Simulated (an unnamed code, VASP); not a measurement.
# Cross-check of MoSeS between VASP and the unnamed code, part 2 of 3

One calculation is typed for both programs; each brings its own data sets. How far apart do they land? The cell is taken from a series of runs on this material, whose earlier steps may have relaxed, scaled, displaced or heated it; both programs get it as it stands.

VASP 6.6.1 and the unnamed code.

So far: The structure; the unnamed code: zone-centre phonons, PBEsol, pair 1.

## 3. VASP: zone-centre phonons, PBEsol, pair 1

Level of this step: PBEsol, no spin polarisation; plane waves and PAW (Mo_sv, S, Se) (VASP).

The same cell, functional and mesh now go to VASP, with its own data sets.

Lines of VASP's logs that name or quote its potential files are left out.

The input, INCAR:

```
SYSTEM = MoSeS
PREC = Accurate
ENCUT = 500
EDIFF = 1E-08
NELM = 120
ISMEAR = 0
SIGMA = 0.01
LREAL = .FALSE.
ALGO = Normal
GGA = PS
NBANDS = 19
LASPH = .TRUE.
LORBIT = 11
LWAVE = .FALSE.
LCHARG = .FALSE.
ISIF = 2
LDIPOL = .TRUE.
IDIPOL = 3
DIPOL = 0.5 0.5 0.328
LVHAR = .TRUE.
IBRION = 8
GGA_COMPAT = .FALSE.
EFERMI = MIDGAP
NELMDL = -8
KPAR = 2
```

The input, POSCAR:

```
MoSeS
1.0
    3.2031081881      0.0000000000      0.0000000000
   -1.6015540940      2.8571922538      0.0000000000
    0.0000000000      0.0000000000     30.4000000000
Mo S Se
1 1 1
Direct
    0.3344898369      0.6689796738      0.3297351800
    0.6660242534      0.3320485068      0.3793389441
    0.6661525764      0.3323051528      0.2744785076
```

The input, KPOINTS:

```
Automatic mesh
0
Gamma
12 12 1
0 0 0
```

PAW data sets: Mo_sv, S and Se (PBE family, release 64).

Command:

```console
mpirun -np 2 vasp_std
```

Numbers of over 12 decimals in the logs are rounded to 6 here.

Output:

```text
[banner, memory and clock lines left out]
running    2 mpi-ranks, on    1 nodes
 distrk:  each k-point on    1 cores,    2 groups
 distr:  one band on    1 cores,    1 groups

 POSCAR found type information on POSCAR MoS Se
 POSCAR found :  3 types and       3 ions
|                                                                             |
|               ----> ADVICE to this user running VASP <----                  |
|                                                                             |
|     You enforced a specific xc type in the INCAR file but a different       |
|     [... a line on the potential file left out ...]
|     I HOPE YOU KNOW WHAT YOU ARE DOING!                                     |
|                                                                             |

 LDA part: xc-table for (Slater+PW92), standard interpolation
 POSCAR, INCAR and KPOINTS ok, starting setup
 FFT: planning ... GRIDC
 FFT: planning ... GRID_SOFT
 FFT: planning ... GRID
 WAVECAR not read
 entering main loop
       N       E                     dE             d eps       ncg     rms          rms(c)
DAV:   1     0.146475191410E+03    0.14648E+03   -0.12422E+04  2314   0.983E+02
DAV:   2    -0.102461788201E+02   -0.15672E+03   -0.15243E+03  2283   0.208E+02
DAV:   3    -0.236286419155E+02   -0.13382E+02   -0.13326E+02  2282   0.561E+01
[... 8 lines left out ...]
DAV:  12    -0.224554808934E+02    0.29720E-02   -0.48720E-02  2007   0.141E+00    0.684E-01
DAV:  13    -0.224527920387E+02    0.26889E-02   -0.11903E-02  1913   0.763E-01    0.192E-01
DAV:  14    -0.224525363197E+02    0.25572E-03   -0.17443E-03  2081   0.249E-01    0.724E-02
[...]
DAV:  24    -0.224531277308E+02   -0.48450E-05   -0.10692E-07  1867   0.747E-04    0.327E-04
DAV:  25    -0.224531324922E+02   -0.47614E-05   -0.15365E-07  1631   0.102E-03    0.393E-04
DAV:  26    -0.224531339583E+02   -0.14661E-05   -0.27127E-08  1796   0.417E-04    0.170E-04
DAV:  27    -0.224531347652E+02   -0.80686E-06   -0.87193E-09  1692   0.292E-04    0.111E-04
DAV:  28    -0.224531349784E+02   -0.21327E-06   -0.22661E-10  1504   0.106E-04    0.978E-05
DAV:  29    -0.224531350633E+02   -0.84877E-07    0.46421E-10  1282   0.808E-05    0.160E-05
DAV:  30    -0.224531350811E+02   -0.17734E-07    0.76607E-10  1149   0.393E-05    0.124E-05
DAV:  31    -0.224531350859E+02   -0.48735E-08    0.83596E-10  1135   0.192E-05
   1 F= -.22453135E+02 E0= -.22453135E+02  d E =0.000000E+00
 Linear response reoptimize wavefunctions to high precision
DAV:   1    -0.224531350874E+02   -0.14820E-08    0.84414E-10  1239   0.116E-05
DAV:   2    -0.224531350874E+02    0.50932E-10    0.85347E-10  1144   0.361E-06
 Linear response DOF=           9
 Linear response progress:
  Degree of freedom:   1/  9
       N       E                     dE             d eps       ncg     rms          rms(c)
RMM:   1    -0.770431849982E+00   -0.77043E+00    0.38132E+00  3027   0.207E+01
RMM:   2    -0.566753193096E+00    0.20368E+00   -0.29285E-01  4210   0.368E+00    0.179E-01
RMM:   3    -0.565932818976E+00    0.82037E-03   -0.75275E-03  5677   0.566E-01    0.964E-02
RMM:   4    -0.564897060075E+00    0.10358E-02   -0.55298E-04  6483   0.180E-01    0.345E-02
RMM:   5    -0.564748594348E+00    0.14847E-03    0.19118E-05  6719   0.548E-02    0.643E-03
RMM:   6    -0.564830147705E+00   -0.81553E-04    0.31437E-05  6151   0.189E-02    0.215E-03
[...]
RMM:  11    -0.926892912042E-01   -0.90216E-07    0.11054E-08  5133   0.541E-05    0.625E-06
RMM:  12    -0.926893403419E-01   -0.49138E-07    0.11720E-08  5368   0.480E-05    0.212E-06
RMM:  13    -0.926893438349E-01   -0.34930E-08    0.62816E-09  5247   0.438E-05    0.841E-07
 first order change of Fermi-energy  -0.29474E-03
 force on displaced ion       2 direction 1 :  -9.665  -0.001   0.001
 Linear response progress:
  Degree of freedom:   5/  9
       N       E                     dE             d eps       ncg     rms          rms(c)
RMM:   1    -0.108762867311E+00   -0.10876E+00   -0.12732E-01  4023   0.176E+00
RMM:   2    -0.932979298085E-01    0.15465E-01   -0.12589E-02  2712   0.559E-01    0.128E-01
RMM:   3    -0.936522606637E-01   -0.35433E-03   -0.47072E-04  2764   0.126E-01    0.729E-02
RMM:   4    -0.938892379067E-01   -0.23698E-03   -0.69644E-05  2846   0.501E-02    0.153E-02
RMM:   5    -0.938757500946E-01    0.13488E-04   -0.65977E-06  2782   0.147E-02    0.920E-03
RMM:   6    -0.938602409709E-01    0.15509E-04   -0.14305E-06  2645   0.800E-03    0.341E-03
RMM:   7    -0.938550882089E-01    0.51528E-05   -0.16873E-07  3018   0.279E-03    0.160E-03
RMM:   8    -0.938621629038E-01   -0.70747E-05   -0.51554E-08  2754   0.113E-03    0.428E-04
[...]
RMM:   8    -0.144449925058E+00   -0.11772E-03   -0.50383E-06  2695   0.876E-03    0.256E-03
RMM:   9    -0.144474633879E+00   -0.24709E-04   -0.75428E-07  2654   0.329E-03    0.201E-03
RMM:  10    -0.144562051036E+00   -0.87417E-04   -0.30036E-06  2776   0.498E-03    0.968E-04
RMM:  11    -0.144575159108E+00   -0.13108E-04   -0.27236E-07  2785   0.161E-03    0.429E-04
RMM:  12    -0.144588627714E+00   -0.13469E-04   -0.33653E-07  2877   0.150E-03    0.277E-04
RMM:  13    -0.144591748131E+00   -0.31204E-05    0.31880E-07  2973   0.107E-03    0.167E-04
RMM:  14    -0.144593802247E+00   -0.20541E-05    0.21767E-07  2918   0.567E-04    0.848E-05
[...]
RMM:  19    -0.144589085091E+00    0.36399E-06    0.91910E-09  3053   0.659E-05    0.360E-06
RMM:  20    -0.144589000115E+00    0.84975E-07   -0.78768E-09  2964   0.531E-05    0.107E-06
RMM:  21    -0.144589016288E+00   -0.16173E-07   -0.28720E-09  2892   0.456E-05    0.852E-07
RMM:  22    -0.144589047080E+00   -0.30792E-07   -0.13012E-08  2895   0.445E-05    0.802E-07
RMM:  23    -0.144589094023E+00   -0.46943E-07   -0.28010E-08  2847   0.425E-05    0.563E-07
RMM:  24    -0.144589140921E+00   -0.46898E-07   -0.18079E-08  2979   0.424E-05    0.346E-07
RMM:  25    -0.144589158268E+00   -0.17347E-07   -0.28061E-08  2754   0.420E-05    0.184E-07
RMM:  26    -0.144589164533E+00   -0.62645E-08   -0.14538E-08  2782   0.419E-05    0.129E-07
 first order change of Fermi-energy  -0.33083E+00
 force on displaced ion       2 direction 3 :   0.000   0.455  -9.782
 Linear response progress:
  Degree of freedom:   7/  9
       N       E                     dE             d eps       ncg     rms          rms(c)
RMM:   1    -0.743718241237E-01   -0.74372E-01   -0.19535E-02  6912   0.126E+00
RMM:   2    -0.681706097005E-01    0.62012E-02   -0.67532E-03  4687   0.371E-01    0.874E-02
RMM:   3    -0.683134865124E-01   -0.14288E-03   -0.52933E-04  4945   0.773E-02    0.522E-02
RMM:   4    -0.684570200499E-01   -0.14353E-03   -0.66794E-05  4899   0.417E-02    0.655E-03
RMM:   5    -0.684352512902E-01    0.21769E-04   -0.26538E-06  5146   0.944E-03    0.215E-03
RMM:   6    -0.684310354099E-01    0.42159E-05    0.57467E-07  5345   0.282E-03    0.652E-04
RMM:   7    -0.684328414813E-01   -0.18061E-05   -0.18356E-08  5003   0.659E-04    0.100E-04
RMM:   8    -0.684331039529E-01   -0.26247E-06   -0.13346E-08  5479   0.186E-04    0.427E-05
RMM:   9    -0.684331653796E-01   -0.61427E-07   -0.80395E-10  5179   0.718E-05    0.129E-05
RMM:  10    -0.684331779289E-01   -0.12549E-07   -0.16361E-08  5254   0.402E-05    0.520E-06
RMM:  11    -0.684331852478E-01   -0.73189E-08   -0.10862E-08  5285   0.312E-05    0.204E-06
 first order change of Fermi-energy  -0.28501E-03
 force on displaced ion       3 direction 1 :  -8.669  -0.001  -0.000
 Linear response progress:
  Degree of freedom:   8/  9
       N       E                     dE             d eps       ncg     rms          rms(c)
RMM:   1    -0.758819115388E-01   -0.75882E-01   -0.20501E-02  3976   0.127E+00
RMM:   2    -0.693122468047E-01    0.65697E-02   -0.68889E-03  2718   0.375E-01    0.882E-02
RMM:   3    -0.694508957610E-01   -0.13865E-03   -0.50943E-04  2842   0.780E-02    0.529E-02
RMM:   4    -0.695988415874E-01   -0.14795E-03   -0.67349E-05  2850   0.434E-02    0.841E-03
RMM:   5    -0.695848300007E-01    0.14012E-04   -0.69174E-06  2777   0.116E-02    0.486E-03
RMM:   6    -0.695727063429E-01    0.12124E-04   -0.96831E-07  2853   0.586E-03    0.113E-03
RMM:   7    -0.695726024073E-01    0.10394E-06   -0.91774E-08  3142   0.142E-03    0.508E-04
RMM:   8    -0.695742874115E-01   -0.16850E-05   -0.46900E-08  3001   0.457E-04    0.150E-04
RMM:   9    -0.695745523076E-01   -0.26490E-06   -0.46592E-09  3007   0.154E-04    0.378E-05
RMM:  10    -0.695745092977E-01    0.43010E-07    0.14147E-09  3070   0.630E-05    0.159E-05
RMM:  11    -0.695744914719E-01    0.17826E-07   -0.34598E-09  3001   0.426E-05    0.487E-06
RMM:  12    -0.695744970444E-01   -0.55724E-08   -0.33912E-09  3000   0.310E-05    0.165E-06
 first order change of Fermi-energy  -0.43150E-01
 force on displaced ion       3 direction 2 :  -0.000  -8.414  -0.380
 Linear response progress:
  Degree of freedom:   9/  9
       N       E                     dE             d eps       ncg     rms          rms(c)
RMM:   1    -0.160599006912E+00   -0.16060E+00   -0.10447E-01  4230   0.185E+00
RMM:   2    -0.126941691168E+00    0.33657E-01   -0.19483E-02  2784   0.643E-01    0.319E-01
RMM:   3    -0.122759840675E+00    0.41819E-02   -0.18537E-02  2819   0.408E-01    0.233E-01
[... 8 lines left out ...]
RMM:  12    -0.121725719630E+00   -0.16288E-05   -0.21808E-07  2894   0.106E-03    0.267E-04
RMM:  13    -0.121734340575E+00   -0.86209E-05   -0.27263E-07  2949   0.943E-04    0.131E-04
RMM:  14    -0.121735056723E+00   -0.71615E-06   -0.11752E-07  3006   0.671E-04    0.160E-04
[...]
RMM:  19    -0.121730423246E+00    0.29623E-06   -0.70020E-09  2943   0.534E-05    0.658E-06
RMM:  20    -0.121730276499E+00    0.14675E-06    0.26014E-08  3018   0.543E-05    0.264E-06
RMM:  21    -0.121730300504E+00   -0.24005E-07    0.78101E-09  2837   0.378E-05    0.184E-06
RMM:  22    -0.121730332784E+00   -0.32280E-07    0.16249E-08  2995   0.381E-05    0.879E-07
RMM:  23    -0.121730380419E+00   -0.47635E-07    0.56949E-09  2824   0.360E-05    0.646E-07
RMM:  24    -0.121730438698E+00   -0.58279E-07   -0.20745E-08  2937   0.359E-05    0.801E-07
RMM:  25    -0.121730466585E+00   -0.27887E-07    0.87410E-09  2871   0.350E-05    0.161E-07
RMM:  26    -0.121730476287E+00   -0.97024E-08   -0.10203E-08  2708   0.347E-05    0.112E-07
 first order change of Fermi-energy  -0.77246E+00
 force on displaced ion       3 direction 3 :  -0.000  -0.382  -8.899
 Linear response finished
```

OUTCAR, selected parts (step 3):

```text
ion  position               nearest neighbor table
   1  0.334  0.669  0.330-   2 2.40   2 2.40   2 2.42   3 2.51   3 2.51   3 2.53
   2  0.666  0.332  0.379-   1 2.40   1 2.40   1 2.42
   3  0.666  0.332  0.274-   1 2.51   1 2.51   1 2.53

  LATTYP: Found a base centered orthorhombic cell.
 ALAT       =     3.2031081881
 B/A-ratio  =     1.7840123318
 C/A-ratio  =     9.4907815206

 Subroutine GETGRP returns: Found  2 space group operations
 (whereof  2 operations were pure point group operations)

The static configuration has the point symmetry C_1h.

 Found     43 irreducible k-points:

   k-points           NKPTS =     43   k-points in BZ     NKDIM =     43   number of bands    NBANDS=     19

   dimension x,y,z NGX =    24 NGY =   24 NGZ =  224
   dimension x,y,z NGXF=    48 NGYF=   48 NGZF=  448

   ENCUT  =  500.0 eV  36.75 Ry    6.06 a.u.   5.84  5.97 55.43*2*pi/ulx,y,z

   NELECT =      26.0000    total number of electrons

 k-points in reciprocal lattice and weights: Automatic mesh
   0.00000000  0.00000000  0.00000000       0.007
   0.08333333 -0.00000000  0.00000000       0.028
   0.16666667 -0.00000000  0.00000000       0.028
   0.25000000 -0.00000000  0.00000000       0.028
   0.33333333 -0.00000000  0.00000000       0.028
   0.41666667 -0.00000000  0.00000000       0.028
   0.50000000 -0.00000000  0.00000000       0.014
   0.00000000  0.08333333  0.00000000       0.014
   0.08333333  0.08333333  0.00000000       0.028
[...]
0.16666667  0.41666667  0.00000000       0.014
   0.00000000  0.50000000  0.00000000       0.007

 dipolmoment           0.000000      0.000000      0.035015 electrons x Angstroem

 average (electrostatic) potential at core
       1 -84.5298       2 -94.4368       3 -61.1287

  Total       -0.4048689     -1.9627691      0.0691486     -0.0000000      0.0030900      0.0000000
  in kB       -2.3315262    -11.3030366      0.3982073     -0.0000000      0.0177945      0.0000000
  external PRESSURE =      -4.4121185 kB  Pullay stress =       0.0000000 kB

  energy-cutoff  :      500.00
  volume of cell :      278.22
      direct lattice vectors                 reciprocal lattice vectors
     3.203108188  0.000000000  0.000000000     0.312196761  0.174996975  0.000000000
    -1.601554094  2.857192254  0.000000000     0.000000000  0.349993949  0.000000000
     0.000000000  0.000000000 30.400000000     0.000000000  0.000000000  0.032894737

 POSITION                                       TOTAL-FORCE (eV/Angst)
 -----------------------------------------------------------------------------------
      0.00000      1.91140     10.02395         0.000000      0.001065      0.040765
      1.60155      0.94873     11.53190         0.000000      0.000394      0.004986
      1.60155      0.94946      8.34415        -0.000000     -0.001459     -0.045751
 -----------------------------------------------------------------------------------
    total drift:                                0.000000     -0.000112     -0.000213

 Eigenvectors and eigenvalues of the dynamical matrix
 ----------------------------------------------------

   1 f  =   13.949388 THz    87.646588 2PiTHz  465.301490 cm-1    57.690006 meV
             X         Y         Z           dx          dy          dz
      0.000000  1.911404 10.023949    -0.000000   -0.014881    0.875824
      1.601554  0.948726 11.531904     0.000000    0.033996   -0.470034
      1.601554  0.949460  8.344147     0.000000   -0.005267   -0.102933

   2 f  =   10.532595 THz    66.178244 2PiTHz  351.329542 cm-1    43.559292 meV
             X         Y         Z           dx          dy          dz
      0.000000  1.911404 10.023949     0.623526    0.000000    0.000000
      1.601554  0.948726 11.531904    -0.753832   -0.000000    0.000000
      1.601554  0.949460  8.344147    -0.207250   -0.000000   -0.000000

   3 f  =   10.351606 THz    65.041060 2PiTHz  345.292414 cm-1    42.810784 meV
             X         Y         Z           dx          dy          dz
      0.000000  1.911404 10.023949    -0.000000    0.619220    0.067484
      1.601554  0.948726 11.531904     0.000000   -0.746618    0.072316
      1.601554  0.949460  8.344147     0.000000   -0.206621   -0.081562

   4 f  =    9.319817 THz    58.558138 2PiTHz  310.875637 cm-1    38.543649 meV
             X         Y         Z           dx          dy          dz
      0.000000  1.911404 10.023949     0.000000   -0.072310    0.278501
      1.601554  0.948726 11.531904    -0.000000    0.099387    0.675299
      1.601554  0.949460  8.344147    -0.000000    0.016577   -0.671586

   5 f  =    6.192659 THz    38.909621 2PiTHz  206.564854 cm-1    25.610766 meV
             X         Y         Z           dx          dy          dz
      0.000000  1.911404 10.023949    -0.384144   -0.000000    0.000000
      1.601554  0.948726 11.531904    -0.526296   -0.000000    0.000000
      1.601554  0.949460  8.344147     0.758582    0.000000    0.000000

   6 f  =    6.106125 THz    38.365918 2PiTHz  203.678420 cm-1    25.252894 meV
             X         Y         Z           dx          dy          dz
      0.000000  1.911404 10.023949     0.000000   -0.384421    0.023543
      1.601554  0.948726 11.531904     0.000000   -0.525818    0.009220
      1.601554  0.949460  8.344147    -0.000000    0.758350    0.001329

   7 f/i=    0.002357 THz     0.014810 2PiTHz    0.078622 cm-1     0.009748 meV
             X         Y         Z           dx          dy          dz
      0.000000  1.911404 10.023949     0.000000   -0.680687    0.000036
      1.601554  0.948726 11.531904     0.000000   -0.393516    0.000096
      1.601554  0.949460  8.344147     0.000000   -0.617908   -0.000086

   8 f/i=    0.002359 THz     0.014823 2PiTHz    0.078695 cm-1     0.009757 meV
             X         Y         Z           dx          dy          dz
      0.000000  1.911404 10.023949     0.680918    0.000000   -0.000000
      1.601554  0.948726 11.531904     0.393381    0.000000   -0.000000
      1.601554  0.949460  8.344147     0.617739    0.000000    0.000000

   9 f/i=    5.205229 THz    32.705415 2PiTHz  173.627734 cm-1    21.527086 meV
             X         Y         Z           dx          dy          dz
      0.000000  1.911404 10.023949    -0.000000   -0.001183   -0.387635
      1.601554  0.948726 11.531904    -0.000000   -0.013735   -0.563671
      1.601554  0.949460  8.344147     0.000000    0.010042   -0.729194

 ELASTIC MODULI CONTR FROM IONIC RELAXATION (kBar)
 Direction    XX          YY          ZZ          XY          YZ          ZX
 --------------------------------------------------------------------------------
 XX         -77.7535    -61.0763   -186.8814     -0.0000      3.7074      0.0000
 YY         -61.0763    -81.9314   -196.0438     -0.0000      0.5555     -0.0000
 ZZ        -186.8814   -196.0438   -533.2574     -0.0000      1.4591      0.0000
 XY          -0.0000     -0.0000     -0.0000    -12.5188      0.0000      2.4741
 YZ           3.7074      0.5555      1.4591      0.0000   -263.6530     -0.0000
 ZX           0.0000     -0.0000      0.0000      2.4741     -0.0000   -231.6474
 --------------------------------------------------------------------------------

 vacuum level on the upper side and lower side of the slab         2.810         2.118
```

This run has no spin polarisation, so a moment on Mo, if there is one, isn't seen. The gap is read on the k-mesh alone, so it is an upper bound where the band edges lie off the mesh. Energies printed during the response cycles are not total energies of the cell. The PAW data sets were made with PBE, which is usual practice but a small mismatch for other functionals.

## 4. Comparison

Known differences besides the potentials themselves: fixed occupations in the unnamed code, narrow Gaussian smearing in VASP; the unnamed code cuts the interaction across the vacuum, VASP repeats the sheet with a dipole correction (LDIPOL); the data sets hold 36 valence electrons in the unnamed code (on its PAW soft_1 files) and 26 in VASP; the cutoff is 420 eV in the unnamed code and 500 eV in VASP; the unnamed code makes its cores anew for this functional, VASP keeps those of its PBE data sets. Total energies have different zeros and are not compared.

Compared:

```
                              quantity  unnamed   VASP  difference
frequency 1 of the sorted lists (cm⁻¹)     0.0  -173.6      +173.6
```

That frequency is where the two lists differ most. Here are all the zone-centre modes by rising frequency (cm⁻¹; imaginary ones negative). Three are rigid translations and should lie at zero:

```
program                                                         modes
 unnamed      0.0, 0.0, 0.0, 203.2, 206.2, 289.8, 344.8, 351.5, 435.8
   VASP  -173.6, -0.1, -0.1, 203.7, 206.6, 310.9, 345.3, 351.3, 465.3
```

Not compared: the zone-centre modes one by one (VASP has an acoustic mode far from zero). Where the cell holds vacuum, a pressure given here is an average over it and none of the material.

## Rerun: the dipole correction in a response run

The input of VASP's phonon run in step 3 combines linear response (IBRION = 8) with the dipole correction (LDIPOL). VASP doesn't warn of that, but in this version the combination can spoil the modes that move atoms along the normal. The modes show it: a free slab can be moved in any direction at no cost, so three of them must be zero, yet only two lie within 10 cm⁻¹ of zero.

The rerun leaves the dipole correction out. Changes to INCAR:

```diff
-LDIPOL = .TRUE.
-IDIPOL = 3
-DIPOL = 0.5 0.5 0.328
-LVHAR = .TRUE.
-KPAR = 2
+KPAR = 8
```

KPAR shares the k points among the ranks. The runs of the test:

| run | LDIPOL |
| --- | --- |
| first run | on |
| rerun | off |
| finite displacements | on |

The modes in cm⁻¹, with imaginary ones negative and each column sorted, so that a row need not be the same vibration throughout:

| no. | first run | rerun | finite displacements | unnamed code, unchanged |
| --- | --- | --- | --- | --- |
| 1 | -173.6 | -0.1 | -0.1 | 0.0 |
| 2 | -0.1 | -0.1 | 0.0 | 0.0 |
| 3 | -0.1 | -0.1 | 0.0 | 0.0 |
| 4 | 203.7 | 203.5 | 203.5 | 203.2 |
| 5 | 206.6 | 206.6 | 206.6 | 206.2 |
| 6 | 310.9 | 290.9 | 290.8 | 289.8 |
| 7 | 345.3 | 344.7 | 344.6 | 344.8 |
| 8 | 351.3 | 351.4 | 351.3 | 351.5 |
| 9 | 465.3 | 435.7 | 435.7 | 435.8 |

Finite displacements (IBRION = 6) are an independent check, and do work with the dipole correction. Row by row, the rerun and that check differ by at most 0.1 cm⁻¹. The first run was on 2 MPI ranks of Intel Xeon 6975P-C (Granite Rapids), shared host. The new runs used another build of VASP 6.6.1, on 8 MPI ranks of AMD EPYC (Zen 3) in a virtual machine, shared host.

Row by row, the first run and the rerun differ most at no. 1 (-173.6 against -0.1 cm⁻¹), no. 6 (310.9 against 290.9 cm⁻¹) and no. 9 (465.3 against 435.7 cm⁻¹). Row by row, the rerun and the unnamed code differ by at most 1.2 cm⁻¹. The new values replace the first ones. The other numbers above are still those of the first settings.

(Part 2 of 3 ends here.)

[Lines on the potential files, build, host, timing and source positions are cut from VASP's logs without a mark.]

[Logs are printed without paths, hosts, clocks, repeated set-up lines and the standing remarks that a program may print on its own settings, such as how far it seeks lower states.]

[Hosts, paths, dates, database ids (printed as entryN), source tags and the programs' standing remarks are cut or masked in the printed files.]

[VASP runs that did not converge can be left out without a line of their own.]
